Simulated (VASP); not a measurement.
# MgB2 in VASP: notebook

Runs on MgB2. Level: PBEsol. Tasks: relaxation of shape and atoms at fixed volume, single point.

Everything below comes from runs of VASP 6.6.1. Logs are shortened: lines on timing, memory, paths and dates and some standing lists are left out, and cuts for length are marked.

### 1 The cell of the first run

The structure is hexagonal, space group P6/mmm (No. 191). The conventional cell has a = 3.150 Å, b = 3.150 Å, c = 3.639 Å, α = 90.00°, β = 90.00°, γ = 120.00°. Within 3.4 Å of Mg (site symmetry 6/mmm) lie 12 B at 2.57 Å and 6 Mg at 3.15 Å. Within 2.4 Å of B (site symmetry -6m2) lie 3 B at 1.82 Å.

### 2 Relaxation of shape and atoms at fixed volume, PBEsol (10.42 Å³/atom)

Input file INCAR:

```
  PREC = Accurate
  ENCUT = 600
  EDIFF = 1E-7
  ISMEAR = 0
  SIGMA = 0.1
  LREAL = False
  LASPH = True
  NELM = 80
  ALGO = Normal
  ISIF = 4
  LWAVE = False
  LCHARG = False
  GGA = PS
  IBRION = 2
  NSW = 50
  EDIFFG = -0.01
```

Input file KPOINTS:

```
regular mesh
0
Gamma
  18 18 12
```

Input file POSCAR:

```
MgB2
1.0
    3.1501635431      0.0000000000      0.0000000000
   -1.5750817715      2.7281216544      0.0000000000
    0.0000000000      0.0000000000      3.6388443136
Mg B
1 2
Direct
    0.0000000000      0.0000000000      0.0000000000
    0.3333333333      0.6666666667      0.5000000000
    0.6666666667      0.3333333333      0.5000000000
```

Potentials or basis: VASP PAW PBE potentials, release 64 (Mg, B).

Run with:

```bash
> cat potpaw_PBE.64/Mg/POTCAR potpaw_PBE.64/B/POTCAR > POTCAR
> mpirun -np 1 vasp_std > vasp.out
```

OUTCAR:

```text
PREC = Accurate
   ENCUT = 600
   EDIFF = 1E-7
   ISMEAR = 0
   LREAL = False
   LASPH = True
   NELM = 80
   ISIF = 4
   GGA = PS
   IBRION = 2
   NSW = 50
   EDIFFG = -0.01

 ion  position               nearest neighbor table
   1  0.000  0.000  0.000-   2 2.57   3 2.57   2 2.57   3 2.57   2 2.57   2 2.57   3 2.57   3 2.57
                             3 2.57   3 2.57   2 2.57   2 2.57
   2  0.333  0.667  0.500-   3 1.82   3 1.82   3 1.82   1 2.57   1 2.57   1 2.57   1 2.57   1 2.57
                             1 2.57
   3  0.667  0.333  0.500-   2 1.82   2 1.82   2 1.82   1 2.57   1 2.57   1 2.57   1 2.57   1 2.57
                             1 2.57

  LATTYP: Found a hexagonal cell.
 ALAT       =     3.1501635431
 C/A-ratio  =     1.1551286985

  Lattice vectors:

 A1 = (   3.1501635431,   0.0000000000,   0.0000000000)
 A2 = (  -1.5750817715,   2.7281216544,   0.0000000000)
 A3 = (   0.0000000000,   0.0000000000,   3.6388443136)

Analysis of symmetry for initial positions (statically):
=====================================================================
 Subroutine PRICEL returns:
 Original cell was already a primitive cell.

 Routine SETGRP: Setting up the symmetry group for a
 hexagonal supercell.

 Subroutine GETGRP returns: Found 24 space group operations
 (whereof 24 operations were pure point group operations)
 out of a pool of 24 trial point group operations.

The static configuration has the point symmetry D_6h.

Analysis of symmetry for dynamics (positions and initial velocities):
=====================================================================
 Subroutine PRICEL returns:
 Original cell was already a primitive cell.

 Routine SETGRP: Setting up the symmetry group for a
 hexagonal supercell.

 Subroutine GETGRP returns: Found 24 space group operations
 (whereof 24 operations were pure point group operations)
 out of a pool of 24 trial point group operations.

The dynamic configuration has the point symmetry D_6h.

 Subroutine INISYM returns: Found 24 space group operations
 (whereof 24 operations are pure point group operations),
 and found     1 'primitive' translations

----------------------------------------------------------------------------------------

                                     Primitive cell

  volume of cell :      31.2723

  direct lattice vectors                    reciprocal lattice vectors
     3.150163543  0.000000000  0.000000000     0.317443836  0.183276284  0.000000000
    -1.575081772  2.728121654  0.000000000     0.000000000  0.366552569  0.000000000
     0.000000000  0.000000000  3.638844314     0.000000000  0.000000000  0.274812527

  length of vectors
     3.150163543  3.150163543  3.638844314     0.366552569  0.366552569  0.274812527

  position of ions in fractional coordinates (direct lattice)
     0.000000000  0.000000000  0.000000000
     0.333333333  0.666666667  0.500000000
     0.666666667  0.333333333  0.500000000

  ion indices of the primitive-cell ions
   primitive index   ion index
                 1           1
                 2           2
                 3           3

----------------------------------------------------------------------------------------

 KPOINTS: regular mesh

Automatic generation of k-mesh.
 Grid dimensions read from file:
 generate k-points for:   18   18   12

 Generating k-lattice:

  Cartesian coordinates                     Fractional coordinates (reciprocal lattice)
     0.017635769  0.010182016  0.000000000     0.055555556 -0.000000000  0.000000000
     0.000000000  0.020364032  0.000000000     0.000000000  0.055555556  0.000000000
     0.000000000  0.000000000  0.022901044     0.000000000  0.000000000  0.083333333

  Length of vectors
     0.020364032  0.020364032  0.022901044

  Shift w.r.t. Gamma in fractional coordinates (k-lattice)
     0.000000000  0.000000000  0.000000000

 Subroutine IBZKPT returns following result:
 ===========================================

 Found    259 irreducible k-points:

 Following reciprocal coordinates:
            Coordinates               Weight
  0.000000  0.000000  0.000000      1.000000
  0.055556  0.000000  0.000000      6.000000
  0.111111  0.000000  0.000000      6.000000
  0.166667 -0.000000  0.000000      6.000000
  0.222222 -0.000000  0.000000      6.000000
  0.277778 -0.000000  0.000000      6.000000
[... 16 lines left out ...]
  0.333333  0.111111  0.000000     12.000000
  0.388889  0.111111  0.000000     12.000000
 [... further k-points ...]
   k-points           NKPTS =    259   k-points in BZ     NKDIM =    259   number of bands    NBANDS=      8
   number of dos      NEDOS =    301   number of ions     NIONS =      3
   total plane-waves  NPLWV =  23520
   dimension x,y,z NGX =    28 NGY =   28 NGZ =   30
   dimension x,y,z NGXF=    56 NGYF=   56 NGZF=   60
   ions per type =               1   2
   NGX,Y,Z   is equivalent  to a cutoff of  14.78, 14.78, 13.71 a.u.
   NGXF,Y,Z  is equivalent  to a cutoff of  29.55, 29.55, 27.41 a.u.
 SYSTEM =  unknown system
   PREC   = accura    normal or accurate (medium, high low for compatibility)
   ISTART =      0    job   : 0-new  1-cont  2-samecut
   ICHARG =      2    charge: 1-file 2-atom 10-const
   ISPIN  =      1    spin polarized calculation?
   LNONCOLLINEAR =      F non collinear calculations
   LSORBIT =      F    spin-orbit coupling
   LASPH  =      T    aspherical Exc in radial PAW
   ENCUT  =  600.0 eV  44.10 Ry    6.64 a.u.   6.29  6.29  7.27*2*pi/ulx,y,z
   NELM   =     80;   NELMIN=  2; NELMDL= -5     # of ELM steps
   EDIFF  = 0.1E-06   stopping-criterion for ELM
   LREAL  =      F    real-space projection
   EDIFFG = -.1E-01   stopping-criterion for IOM
   NSW    =     50    number of steps for IOM
   IBRION =      2    ionic relax: 0-MD 1-quasi-New 2-CG
   NFREE  =      1    steps in history (QN), initial steepest desc. (CG)
   ISIF   =      4    stress and relaxation
   ISYM   =      2    0-nonsym 1-usesym 2-fastsym
   POTIM  = 0.5000    time-step for ionic-motion
   TEBEG  =    0.0;   TEEND  =   0.0 temperature during run
   PSTRESS=    0.0 pullay stress
   NELECT =       8.0000    total number of electrons
   NUPDOWN=      -1.0000    fix difference up-down
   EMIN   =  10.00;   EMAX   =-10.00  energy-range for DOS
   EFERMI =   0.00;   METHOD = LEGACY
   ISMEAR =     0;   SIGMA  =   0.10  broadening in eV -4-tet -1-fermi 0-gaus
   EFERMI_NEDOS =   21; number of points for ismear=-14 and -15
   IALGO  =     38    algorithm
   IMIX   =      4    mixing-type and parameters
     AMIX     =   0.40;   BMIX     =  1.00
     AMIX_MAG =   1.60;   BMIX_MAG =  1.00
  volume/ion in A,a.u.               =      10.42        70.35
  Fermi-wavevector in a.u.,A,eV,Ry     =   1.039245  1.963889 14.694710  1.080031
  Thomas-Fermi vector in A             =   2.173767
   LORBIT       =      0    0 simple, 1 ext, 2 COOP (PROOUT), +10 PAW based schemes
   GGA     = PS    functional components
   LHFCALC =     F    Hartree Fock is set to
   AEXX    =    0.0000 exact exchange contribution
   IVDW    =     0    specifies the selected vdW correction
   LEPSILON=     F    determine dielectric tensor
   LRPA    =     F    only Hartree local field effects (RPA)
 conjugate gradient relaxation of ions
 non-spin polarized calculation
 Gauss-broadening in eV      SIGMA  =   0.10
  energy-cutoff  :      600.00
  volume of cell :       31.27
 maximum number of plane-waves:      1064
 NGX is ok and might be reduce to    28
   NGX = 13   NGY = 13   NGZ = 15

--------------------------------------- Ionic step        1  -------------------------------------------

 number of electron       8.0000000 magnetization

 Free energy of the ion-electron system (eV)
  ---------------------------------------------------
  ext. energy  EPLUGINS =         0.00000000
  ---------------------------------------------------
  free energy    TOTEN  =       -16.11418101 eV

  energy without entropy =      -16.11097021  energy(sigma->0) =      -16.11257561

------------------------ aborting loop because EDIFF is reached ----------------------------------------

  FORCE on cell =-STRESS in cart. coord.  units (eV):
  Direction    XX          YY          ZZ          XY          YZ          ZX
  --------------------------------------------------------------------------------------
  -------------------------------------------------------------------------------------
  Total       -2.4888049     -2.4888049     -2.1377894     -0.0000000      0.0000000     -0.0000000
  in kB     -127.5090829   -127.5090829   -109.5254889     -0.0000000      0.0000000     -0.0000000
  external PRESSURE =    -121.5145516 kB  Pullay stress =       0.0000000 kB
[... 59 lines left out ...]
  energy  without entropy=      -16.1116671434  energy(sigma->0) =      -16.11331518

--------------------------------------- Ionic step        3  -------------------------------------------

 number of electron       8.0000000 magnetization

 Free energy of the ion-electron system (eV)
  ---------------------------------------------------
  ext. energy  EPLUGINS =         0.00000000
  ---------------------------------------------------
  free energy    TOTEN  =       -16.11499048 eV

  energy without entropy =      -16.11167573  energy(sigma->0) =      -16.11333311

 E-fermi :   4.6793     XC(G=0): -10.6980

 val. band max:        4.6788089516   @ k =   0.1111   0.0000   0.0833
 cond. band min:       4.6924159478   @ k =   0.3333   0.1667   0.0000
 fundamental gap:      0.0136069962
 Fermi energy:         4.6793420730

 k-point     1 :       0.0000    0.0000    0.0000
  band No.  band energies     occupation
      1      -7.2757      2.00000
      2       1.7375      2.00000
      3       5.1122      0.00000
      4       5.1122      0.00000
      5       5.8496      0.00000
      6      10.8472      0.00000
      7      10.8472      0.00000
      8      12.3068      0.00000
[... 243 lines left out ...]
 k-point    24 :       0.3889    0.1111    0.0000
  band No.  band energies     occupation
      1      -3.9445      2.00000
      2      -2.0556      2.00000
      3       1.8594      2.00000
      4       4.7551      0.28410
      5       7.7835      0.00000
      6       8.9584      0.00000
      7       9.7721      0.00000
      8      11.4522      0.00000

 [... further k-points ...]

------------------------ aborting loop because EDIFF is reached ----------------------------------------

  FORCE on cell =-STRESS in cart. coord.  units (eV):
  Direction    XX          YY          ZZ          XY          YZ          ZX
  --------------------------------------------------------------------------------------
  -------------------------------------------------------------------------------------
  Total       -2.3210288     -2.3210288     -2.3195728     -0.0000000     -0.0000000      0.0000000
  in kB     -118.9134036   -118.9134036   -118.8388043     -0.0000000     -0.0000000      0.0000000
  external PRESSURE =    -118.8885372 kB  Pullay stress =       0.0000000 kB
[... 18 lines left out ...]
  FREE ENERGIE OF THE ION-ELECTRON SYSTEM (eV)
  ---------------------------------------------------
  free  energy   TOTEN  =       -16.1149904841 eV

  energy  without entropy=      -16.1116757333  energy(sigma->0) =      -16.11333311

 reached required accuracy - stopping structural energy minimisation
```

Run time: 2 min. Hardware: 1 thread of Intel Xeon Platinum 8259CL at 2.50GHz (Skylake/Cascade Lake), shared host; peak memory 0.24 GiB.

What came out:

```
Free energy               : -16.1150 eV
Energy gained by relaxing : 0.3 meV/atom
Ionic steps               : 3
Pressure after relaxing   : -11.9 GPa
Band gap on the k mesh    : zero (bands 4 and 5 overlap by 3.52 eV)
```

The path:
| step | energy change (eV) | largest force (eV/Å) | pressure (GPa) | volume (Å³) |
| --- | --- | --- | --- | --- |
| 1 | 0.0000 | 0.0000 | -12.15 | 31.27 |
| 2 | -0.0008 | 0.0000 | -11.94 | 31.27 |
| 3 | -0.0008 | 0.0000 | -11.89 | 31.27 |

Final structure:
```yaml
crystal:
  lattice:
    - [3.14293, 0.00000, 0.00000]
    - [-1.57146, 2.72186, 0.00000]
    - [0.00000, 0.00000, 3.65562]
  atoms:
    - { symbol: Mg, position: [0.00000, 0.00000, 0.00000] }
    - { symbol: B, position: [0.33333, 0.66667, 0.50000] }
    - { symbol: B, position: [0.66667, 0.33333, 0.50000] }
```

Levels at points of the mesh, in eV from the Fermi level:
| k point | band 1 | band 2 | band 3 | band 4 | band 5 | band 6 | band 7 | band 8 |
| --- | --- | --- | --- | --- | --- | --- | --- | --- |
| (0.00, 0.00, 0.00) | -11.96 | -2.94 | 0.43 | 0.43 | 1.17 | 6.17 | 6.17 | 7.63 |
| (0.50, 0.00, 0.00) | -8.23 | -7.49 | -2.00 | 0.16 | 2.84 | 3.80 | 4.74 | 6.28 |
| (0.00, 0.00, 0.50) | -10.83 | -7.12 | 0.75 | 0.75 | 6.50 | 6.50 | 7.73 | 8.91 |
| (0.50, 0.00, 0.50) | -7.36 | -6.67 | -3.35 | -1.73 | -1.23 | 5.35 | 8.19 | 8.52 |

Caveat: the PAW data sets were made with another functional, which shifts forces and pressure a little.

(Continued in part 2 of 2.)

The «fundamental gap» in VASP's log is the distance between the sampled levels on either side of the Fermi energy, which even a metal has on a finite mesh.
